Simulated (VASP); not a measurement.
# Li2S: cell size and functional, part 2 of 2

How much does the relaxed cell of Li2S depend on the functional? The starting structure is a measured crystal structure from the Crystallography Open Database. The first relaxation on each setting starts from this cell expanded by 3 % in volume.

VASP 6.6.1.

Results so far: PBEsol 15.05 Å³ an atom; LDA 14.33 Å³ an atom; PBE 15.42 Å³ an atom; PBEsol + D3(BJ) 14.21 Å³ an atom.

## 6. Relaxation with r2SCAN

Level of this step: r2SCAN; plane waves and PAW (S, Li_sv) (VASP).

r2SCAN adds the kinetic-energy density, costs more than a GGA and is run with LASPH. This run starts from the cell of an earlier relaxation, which isn't shown; the restart sets up the plane waves anew.

Input file INCAR:

```
SYSTEM = Li2S
PREC = Accurate
ENCUT = 650
EDIFF = 1E-06
NELM = 100
ISMEAR = 1
SIGMA = 0.15
LREAL = .FALSE.
ALGO = Normal
METAGGA = R2SCAN
LASPH = .TRUE.
NBANDS = 12
LORBIT = 11
LWAVE = .FALSE.
LCHARG = .FALSE.
KPAR = 4
IBRION = 2
NSW = 50
ISIF = 3
EDIFFG = -0.006
```

Input file POSCAR:

```
Li2S
1.0
    0.0000000000      2.8388210485      2.8388210485
    2.8388210485      0.0000000000      2.8388210485
    2.8388210485      2.8388210485      0.0000000000
S Li
1 2
Direct
    0.0000000000      0.0000000000      0.0000000000
    0.7500000000      0.7500000000      0.7500000000
    0.2500000000      0.2500000000      0.2500000000
```

Input file KPOINTS:

```
Automatic mesh
0
Gamma
12 12 12
0 0 0
```

The projector-augmented-wave data sets are S and Li_sv (PBE family, release 64).

Started as:

```sh
$ mpirun -np 4 vasp_std
```

The program printed:

```text
[banner, memory and clock lines left out]
running    4 mpi-ranks, on    1 nodes
[...]
[... a notice as in an earlier step ...]

 LDA part: xc-table for (None), standard interpolation
 POSCAR, INCAR and KPOINTS ok, starting setup
[...]
entering main loop
       N       E                     dE             d eps       ncg     rms          rms(c)
DAV:   1     0.450971454957E+02    0.45097E+02   -0.61949E+03  1728   0.116E+03
DAV:   2    -0.113942372828E+02   -0.56491E+02   -0.53480E+02  2152   0.225E+02
DAV:   3    -0.191742637460E+02   -0.77800E+01   -0.77335E+01  3204   0.563E+01
DAV:   4    -0.194219647466E+02   -0.24770E+00   -0.24749E+00  2416   0.131E+01
[...]
DAV:  11    -0.173832852811E+02   -0.39413E-04   -0.27643E-04  1932   0.132E-01    0.263E-01
DAV:  12    -0.173832693387E+02    0.15942E-04   -0.66715E-05  2000   0.739E-02    0.135E-02
DAV:  13    -0.173832691459E+02    0.19278E-06   -0.15324E-06  2176   0.140E-02
   1 F= -.17383269E+02 E0= -.17383629E+02  d E =-.173833E+02
[...]
reached required accuracy - stopping structural energy minimisation
```

Elapsed: 27 s, on 4 MPI ranks of Intel Xeon 6975P-C (Granite Rapids), shared host; peak memory 0.89 GiB; 96 s of CPU time.

Parts of OUTCAR (step 6):

```text
  Total       -0.0112252     -0.0112252     -0.0112252      0.0000000      0.0000000     -0.0000000
  in kB       -0.3930630     -0.3930630     -0.3930630      0.0000000      0.0000000     -0.0000000
  external PRESSURE =      -0.3930630 kB  Pullay stress =       0.0000000 kB

 POSITION                                       TOTAL-FORCE (eV/Angst)
 -----------------------------------------------------------------------------------
      0.00000      0.00000      0.00000        -0.000000      0.000000     -0.000000
      4.25823      4.25823      4.25823         0.000000     -0.000000      0.000000
      1.41941      1.41941      1.41941         0.000000      0.000000     -0.000000
 -----------------------------------------------------------------------------------
    total drift:                                0.000000      0.000000      0.000000

  FREE ENERGIE OF THE ION-ELECTRON SYSTEM (eV)
  ---------------------------------------------------
  free  energy   TOTEN  =       -17.3832691459 eV

  energy  without entropy=      -17.3843472223  energy(sigma->0) =      -17.38362850

[... 2 parts as in an earlier step ...]

[... 2 further parts left out ...]
[key lines of the parts left out:]
E-fermi :   1.2957
```

With r2SCAN the relaxed cell holds 15.252 Å³ an atom, -1.59 % against the measured cell, with a = 5.678 Å. That is +1.36 % from PBEsol.

## 7. Relaxation with r2SCAN + rVV10

rVV10 adds a nonlocal correlation energy for dispersion. This run starts from the cell of an earlier relaxation, which isn't shown; the restart sets up the plane waves anew.

Changes to INCAR since step 6:

```diff
@@ -10,2 +10,6 @@
 METAGGA = R2SCAN
+LUSE_VDW = .TRUE.
+IVDW_NL = 2
+BPARAM = 11.95
+CPARAM = 0.0093
 LASPH = .TRUE.
```

Input file POSCAR:

```
Li2S
1.0
    0.0000000000      2.8286550409      2.8286550409
    2.8286550409      0.0000000000      2.8286550409
    2.8286550409      2.8286550409      0.0000000000
S Li
1 2
Direct
    0.0000000000      0.0000000000      0.0000000000
    0.7500000000      0.7500000000      0.7500000000
    0.2500000000      0.2500000000      0.2500000000
```

KPOINTS is that of step 6.

Started as:

```sh
$ mpirun -np 4 vasp_std
```

The program printed:

```text
[banner, memory and clock lines left out]
running    4 mpi-ranks, on    1 nodes
[...]
|                                                                             |
|               ----> ADVICE to this user running VASP <----                  |
|                                                                             |
|     You have switched on vdW-DFT.                                           |
|     This routine was written and supplied by Jiri Klimes. We recommend      |
|     that you carefully read and cite the following publications:            |
|       J. Klimes, D.R. Bowler, A. Michelides                                 |
|          J. Phys.: Cond Matt. 22 022201 (2010)                              |
|       J. Klimes, D.R. Bowler, A. Michelides                                 |
|          Phys. Rev. B. 83, 195131 (2011)                                    |
|     and references therein.                                                 |
|                                                                             |

[...]
DAV:  12    -0.170624856856E+02    0.23169E-03   -0.69944E-04  1916   0.209E-01    0.508E-02
Total rVV10 correction in eV:      0.3190822    12.4651792
Total rVV10 correction in eV:      0.3190822    12.4651792
Total rVV10 correction in eV:      0.3190822    12.4651792
Total rVV10 correction in eV:      0.3190822    12.4651792
DAV:  13    -0.170624866982E+02   -0.10125E-05   -0.33870E-05  2236   0.485E-02    0.346E-02
Total rVV10 correction in eV:      0.3190848    12.4651792
Total rVV10 correction in eV:      0.3190848    12.4651792
Total rVV10 correction in eV:      0.3190848    12.4651792
Total rVV10 correction in eV:      0.3190848    12.4651792
DAV:  14    -0.170624869354E+02   -0.23718E-06   -0.16201E-06  1924   0.106E-02
Total rVV10 correction in eV:      0.3190648    12.4651792
Total rVV10 correction in eV:      0.3190648    12.4651792
Total rVV10 correction in eV:      0.3190648    12.4651792
Total rVV10 correction in eV:      0.3190648    12.4651792
Total rVV10 correction in eV:      0.3190529    12.4651792
Total rVV10 correction in eV:      0.3190529    12.4651792
Total rVV10 correction in eV:      0.3190529    12.4651792
Total rVV10 correction in eV:      0.3190529    12.4651792
   1 F= -.17062487E+02 E0= -.17062830E+02  d E =-.170625E+02
[...]
reached required accuracy - stopping structural energy minimisation
```

Run time: 69 s. Hardware: 4 MPI ranks; peak memory 1.6 GiB.

From OUTCAR (step 7):

```text
  Total        0.0087323      0.0087323      0.0087323      0.0000000     -0.0000000      0.0000000
  in kB        0.3090790      0.3090790      0.3090790      0.0000000     -0.0000000      0.0000000
  external PRESSURE =       0.3090790 kB  Pullay stress =       0.0000000 kB

 POSITION                                       TOTAL-FORCE (eV/Angst)
 -----------------------------------------------------------------------------------
      0.00000      0.00000      0.00000         0.000000      0.000000      0.000000
      4.24298      4.24298      4.24298        -0.000000     -0.000000     -0.000000
      1.41433      1.41433      1.41433         0.000000      0.000000      0.000000
 -----------------------------------------------------------------------------------
    total drift:                                0.000000      0.000000      0.000000

  FREE ENERGIE OF THE ION-ELECTRON SYSTEM (eV)
  ---------------------------------------------------
  free  energy   TOTEN  =       -17.0624869354 eV

  energy  without entropy=      -17.0635169929  energy(sigma->0) =      -17.06283029

[... 2 parts as in an earlier step ...]

[... 2 further parts left out ...]
[key lines of the parts left out:]
E-fermi :   1.3577
```

With r2SCAN + rVV10 the relaxed cell holds 15.089 Å³ an atom, -2.64 % against the measured cell, with a = 5.657 Å. That is +0.28 % from PBEsol.

## 8. Relaxation with vdW-DF-cx

vdW-DF-cx takes its exchange from the same plasmon model as its correlation. This run starts from the cell of an earlier relaxation, which isn't shown; the restart sets up the plane waves anew.

Changes to INCAR since step 7:

```diff
@@ -9,7 +9,5 @@
 ALGO = Normal
-METAGGA = R2SCAN
+GGA = CX
+AGGAC = 0
 LUSE_VDW = .TRUE.
-IVDW_NL = 2
-BPARAM = 11.95
-CPARAM = 0.0093
 LASPH = .TRUE.
```

Input file POSCAR:

```
Li2S
1.0
    0.0000000000      2.8500420904      2.8500420904
    2.8500420904      0.0000000000      2.8500420904
    2.8500420904      2.8500420904      0.0000000000
S Li
1 2
Direct
    0.0000000000      0.0000000000      0.0000000000
    0.7500000000      0.7500000000      0.7500000000
    0.2500000000      0.2500000000      0.2500000000
```

KPOINTS is that of step 7.

Started as:

```sh
$ mpirun -np 4 vasp_std
```

The program printed:

```text
[banner, memory and clock lines left out]
running    4 mpi-ranks, on    1 nodes
[...]
[... a notice as in an earlier step ...]

 [... a notice as in an earlier step ...]

 LDA part: xc-table for (Slater+PW92), standard interpolation
 POSCAR, INCAR and KPOINTS ok, starting setup
[...]
entering main loop
       N       E                     dE             d eps       ncg     rms          rms(c)
DAV:   1     0.528463857043E+02    0.52846E+02   -0.60882E+03  1728   0.113E+03
DAV:   2    -0.127699552377E+01   -0.54123E+02   -0.50920E+02  2100   0.218E+02
DAV:   3    -0.891069652779E+01   -0.76337E+01   -0.75968E+01  3212   0.539E+01
DAV:   4    -0.911671060446E+01   -0.20601E+00   -0.20592E+00  2340   0.119E+01
[...]
DAV:  12    -0.880843792940E+01   -0.42786E-05   -0.28069E-06  2104   0.135E-02    0.542E-02
DAV:  13    -0.880843931552E+01   -0.13861E-05   -0.78282E-06  2204   0.150E-02    0.888E-03
DAV:  14    -0.880843913172E+01    0.18380E-06   -0.25237E-07   996   0.522E-03
   1 F= -.88084391E+01 E0= -.88088082E+01  d E =-.880844E+01
[...]
reached required accuracy - stopping structural energy minimisation
```

Wall time 49 s (4 MPI ranks); peak memory 1.9 GiB; 3.1 min of CPU time.

Parts of OUTCAR (step 8):

```text
  Total       -0.0062310     -0.0062310     -0.0062310      0.0000000     -0.0000000      0.0000000
  in kB       -0.2156172     -0.2156172     -0.2156172      0.0000000     -0.0000000      0.0000000
  external PRESSURE =      -0.2156172 kB  Pullay stress =       0.0000000 kB

 POSITION                                       TOTAL-FORCE (eV/Angst)
 -----------------------------------------------------------------------------------
      0.00000      0.00000      0.00000         0.000000      0.000000     -0.000000
      4.27506      4.27506      4.27506         0.000000      0.000000     -0.000000
      1.42502      1.42502      1.42502        -0.000000     -0.000000      0.000000
 -----------------------------------------------------------------------------------
    total drift:                                0.000000      0.000000      0.000000

  FREE ENERGIE OF THE ION-ELECTRON SYSTEM (eV)
  ---------------------------------------------------
  free  energy   TOTEN  =        -8.8084391317 eV

  energy  without entropy=       -8.8095464094  energy(sigma->0) =       -8.80880822

[... 2 parts as in an earlier step ...]

[... 2 further parts left out ...]
[key lines of the parts left out:]
E-fermi :   1.5041
```

With vdW-DF-cx the relaxed cell holds 15.433 Å³ an atom, -0.42 % against the measured cell, with a = 5.700 Å. That is +2.57 % from PBEsol.

## 9. Relaxation with TPSS

TPSS is an older meta-GGA. This run starts from the cell of an earlier relaxation, which isn't shown; the restart sets up the plane waves anew.

Changes to INCAR since step 8:

```diff
@@ -9,5 +9,3 @@
 ALGO = Normal
-GGA = CX
-AGGAC = 0
-LUSE_VDW = .TRUE.
+METAGGA = TPSS
 LASPH = .TRUE.
```

Input file POSCAR:

```
Li2S
1.0
    0.0000000000      2.8000049770      2.8000049770
    2.8000049770      0.0000000000      2.8000049770
    2.8000049770      2.8000049770      0.0000000000
S Li
1 2
Direct
    0.0000000000      0.0000000000      0.0000000000
    0.7500000000      0.7500000000      0.7500000000
    0.2500000000      0.2500000000      0.2500000000
```

KPOINTS is that of step 8.

Started as:

```sh
$ mpirun -np 4 vasp_std
```

The program printed:

```text
[... set-up lines as in an earlier step ...]
 entering main loop
       N       E                     dE             d eps       ncg     rms          rms(c)
DAV:   1     0.109037665109E+03    0.10904E+03   -0.14943E+05  1728   0.514E+05
DAV:   2     0.264340809698E+01   -0.10639E+03   -0.93671E+02  2944   0.130E+03
DAV:   3    -0.452668003570E+02   -0.47910E+02   -0.57093E+02  3276   0.170E+02
DAV:   4    -0.235326615346E+02    0.21734E+02   -0.24843E+02  3400   0.775E+01
[...]
DAV:  19    -0.189652410400E+02    0.22693E-03   -0.28904E-04  1820   0.178E-01    0.143E-02
DAV:  20    -0.189652357730E+02    0.52669E-05   -0.36065E-05  1944   0.806E-02    0.214E-03
DAV:  21    -0.189652354687E+02    0.30432E-06   -0.18093E-06  2100   0.136E-02
   1 F= -.18965235E+02 E0= -.18965548E+02  d E =-.189652E+02
[...]
N       E                     dE             d eps       ncg     rms          rms(c)
DAV:   1    -0.189653976372E+02   -0.16186E-03   -0.12408E-03  1988   0.212E-01    0.571E-02
DAV:   2    -0.189652722473E+02    0.12539E-03   -0.66393E-04  2272   0.158E-01    0.376E-02
DAV:   3    -0.189653015895E+02   -0.29342E-04   -0.27580E-04  2596   0.123E-01    0.980E-03
DAV:   4    -0.189652707502E+02    0.30839E-04   -0.18230E-04  2212   0.938E-02    0.135E-02
DAV:   5    -0.189652726128E+02   -0.18626E-05   -0.51803E-05  2300   0.591E-02    0.521E-03
DAV:   6    -0.189652673793E+02    0.52335E-05   -0.13918E-05  2376   0.308E-02    0.415E-03
DAV:   7    -0.189652674400E+02   -0.60644E-07   -0.29761E-06  2256   0.140E-02
   2 F= -.18965267E+02 E0= -.18965581E+02  d E =-.319713E-04
 trial-energy change:   -0.000032  1 .order   -0.000033   -0.000044   -0.000023
 step:   2.0618(harm=  2.0618)  dis= 0.00000  next Energy=   -18.965281 (dE=-0.455E-04)
 reached required accuracy - stopping structural energy minimisation
```

Run time: 64 s. Hardware: 4 MPI ranks; peak memory 0.93 GiB; 3.8 min of CPU time.

From OUTCAR (step 9):

```text
  Total        0.0155810      0.0155810      0.0155810     -0.0000000     -0.0000000      0.0000000
  in kB        0.5677606      0.5677606      0.5677606     -0.0000000     -0.0000000      0.0000000
  external PRESSURE =       0.5677606 kB  Pullay stress =       0.0000000 kB

 POSITION                                       TOTAL-FORCE (eV/Angst)
 -----------------------------------------------------------------------------------
      2.80137      5.60273      2.80137         0.000000      0.000000     -0.000000
      4.20205      4.20205      4.20205         0.000000      0.000000      0.000000
      1.40068      1.40068      1.40068        -0.000000     -0.000000     -0.000000
 -----------------------------------------------------------------------------------
    total drift:                                0.000000      0.000000      0.000000

  FREE ENERGIE OF THE ION-ELECTRON SYSTEM (eV)
  ---------------------------------------------------
  free  energy   TOTEN  =       -18.9652674400 eV

  energy  without entropy=      -18.9662077173  energy(sigma->0) =      -18.96558087

[... 2 parts as in an earlier step ...]

[... 2 further parts left out ...]
[key lines of the parts left out:]
E-fermi :   1.7066
```

With TPSS the relaxed cell holds 14.656 Å³ an atom, -5.43 % against the measured cell, with a = 5.603 Å. That is -2.60 % from PBEsol.

## 10. The runs compared

```csv
level,volume (Å³/atom),against the measured cell (%),a (Å),pressure left (GPa),core minutes
PBEsol,15.047,-2.91,5.6521,-0.05,1.75
LDA,14.33,-7.54,5.5609,0.02,1.61
PBE,15.42,-0.5,5.6985,-0.01,1.72
PBEsol + D3(BJ),14.206,-8.34,5.5448,-0.05,1.6
r2SCAN,15.252,-1.59,5.6776,-0.04,5.8
r2SCAN + rVV10,15.089,-2.64,5.6573,0.03,15.2
vdW-DF-cx,15.433,-0.42,5.7001,-0.02,11.5
TPSS,14.656,-5.43,5.6027,0.06,82.9
```

Core minutes are wall time times ranks, summed over the relaxations behind a row (those for a bulk modulus apart), on shared hosts.

## 11. Results

```json
{"volume, PBEsol": "15.05 Å³/atom", "volume, LDA": "14.33 Å³/atom", "volume, PBE": "15.42 Å³/atom", "volume, PBEsol + D3(BJ)": "14.21 Å³/atom", "volume, r2SCAN": "15.25 Å³/atom", "volume, r2SCAN + rVV10": "15.09 Å³/atom", "volume, vdW-DF-cx": "15.43 Å³/atom", "volume, TPSS": "14.66 Å³/atom"}
```

In words: Across 8 levels the volume of Li2S spans 8.6 %, from 14.21 Å³ an atom (PBEsol + D3(BJ)) to 15.43 Å³ (vdW-DF-cx). Against the measured volume of the starting structure, vdW-DF-cx comes nearest (-0.4 %) and PBEsol + D3(BJ) lies farthest (-8.3 %). The measured cell holds zero-point expansion and, unless it was taken cold, thermal expansion, which the runs lack, so small differences decide nothing. Adding D3(BJ) to PBEsol changes the volume by -5.6 %. Adding rVV10 to r2SCAN changes the volume by -1.1 %. LASPH is on in some of these runs and off in others, which adds a little to the differences. All runs keep the symmetry of the start, so they can't find a distortion of lower symmetry. Further runs on this material are not shown.

## Correction: too low a cutoff for a relaxation of the cell

The cell relaxation in step 9 has ENCUT = 650 eV. The stress converges more slowly with the cutoff than energy differences do. VASP takes it at a fixed set of plane waves, and what an incomplete set leaves out, the Pulay stress, makes the pressure too low and a relaxed cell too small. VASP doesn't warn of that. A relaxation also keeps the plane waves of its starting cell, so it has to be started again from its end until the cell no longer changes.

Below, "first run" is the cell relaxation in step 9. The reruns start where that run ended, with tighter thresholds and with the cutoff raised. Each is started again from its own end until its cell changes by under 0.1 %. Changes from the first run's INCAR to the rerun's:

```diff
-ENCUT = 650
+ENCUT = 1880
-EDIFF = 1E-06
+EDIFF = 1E-07
-ALGO = Normal
+ALGO = All
-KPAR = 4
+KPAR = 8
-NSW = 50
+NSW = 15
-EDIFFG = -0.006
+EDIFFG = -0.003
+NELMIN = 8
+ISEARCH = 1
```

KPAR sets how the ranks divide the work, and VASP may round the number of bands up to suit it. Started by `mpirun -np 8 vasp_std`, the last run ends with:

```text
SDA:  54    -0.194381714045E+02   -0.20331E-07   -0.44928E-07   864   0.567E-07   0.622E-07
 gam= 0.000 g(H,U,f)=  0.558E-07 0.939E-09-0.228E-12 ort(H,U,f) = 0.606E-07 0.160E-08-0.203E-12
 gam= 0.000 trial= 0.337  step=  1.1123 mean=  0.3369
 final diagonalization occupied
   1 F= -.19438171E+02 E0= -.19438503E+02  d E =-.194382E+02
 curvature:   0.00 expect dE= 0.000E+00 dE for cont linesearch  0.000E+00
 trial: gam= 0.00000 g(F)=  0.166E-52 g(S)=  0.528E-08 ort = 0.000E+00 (trialstep = 0.100E+01)
 search vector abs. value=  0.538E-08
 reached required accuracy - stopping structural energy minimisation
```

The runs side by side (lattice constants are those of the conventional cell):

| run | EDIFF (eV) | EDIFFG | ENCUT (eV) | largest stress left (GPa) | volume (Å³/atom) | lattice constant a (Å) | wall time |
| --- | --- | --- | --- | --- | --- | --- | --- |
| first run | 1e-06 | -0.006 | 650 | 0.057 | 14.656 | 5.603 | 64 s on 4 ranks |
| the same again | 1e-06 | -0.006 | 650 | 0.064 | 14.657 | 5.603 | 1.8 min on 4 ranks |
| test | 1e-07 | -0.003 | 1170 | 0.002 | 14.954 | 5.640 | 26 min on 4 ranks, 2 runs |
| test | 1e-07 | -0.003 | 1490 | 0.008 | 14.997 | 5.646 | 25 min on 4 ranks, 2 runs |
| rerun | 1e-07 | -0.003 | 1880 | 0.001 | 15.043 | 5.652 | 25 min on 8 ranks, 2 runs |

The last two rows agree within 0.006 Å and 0.047 Å³/atom, though the series still drifts, so more may remain. From 1880 eV on, VASP warns "PSMAXN for non-local potential too small": the cutoff passes the end of the projectors' tables, which is a reason not to raise it further than needed. The first run was on 4 MPI ranks of Intel Xeon 6975P-C (Granite Rapids), shared host. The later ones used another build of VASP 6.6.1, on AMD EPYC (Zen 3 and Zen 4) in virtual machines on shared hosts, so their times compare only roughly.

The volume goes from 14.656 to 15.043 Å³/atom (+2.6 %) and the lattice constant a goes from 5.603 to 5.652 Å (+0.9 %). These values replace that run's, also where it is compared with anything else. Any other relaxation in this study with the same settings may be off in the same way. Other numbers and conclusions above that rest on the first settings weren't redone in this section, and may shift too.

[Lines on the potential files, build, host, timing and source positions are cut from VASP's logs without a mark.]

[Logs are printed without paths, hosts, clocks, repeated set-up lines and the standing remarks that a program may print on its own settings, such as how far it seeks lower states.]

[Hosts, paths, dates, database ids (printed as entryN), source tags and the programs' standing remarks are cut or masked in the printed files.]
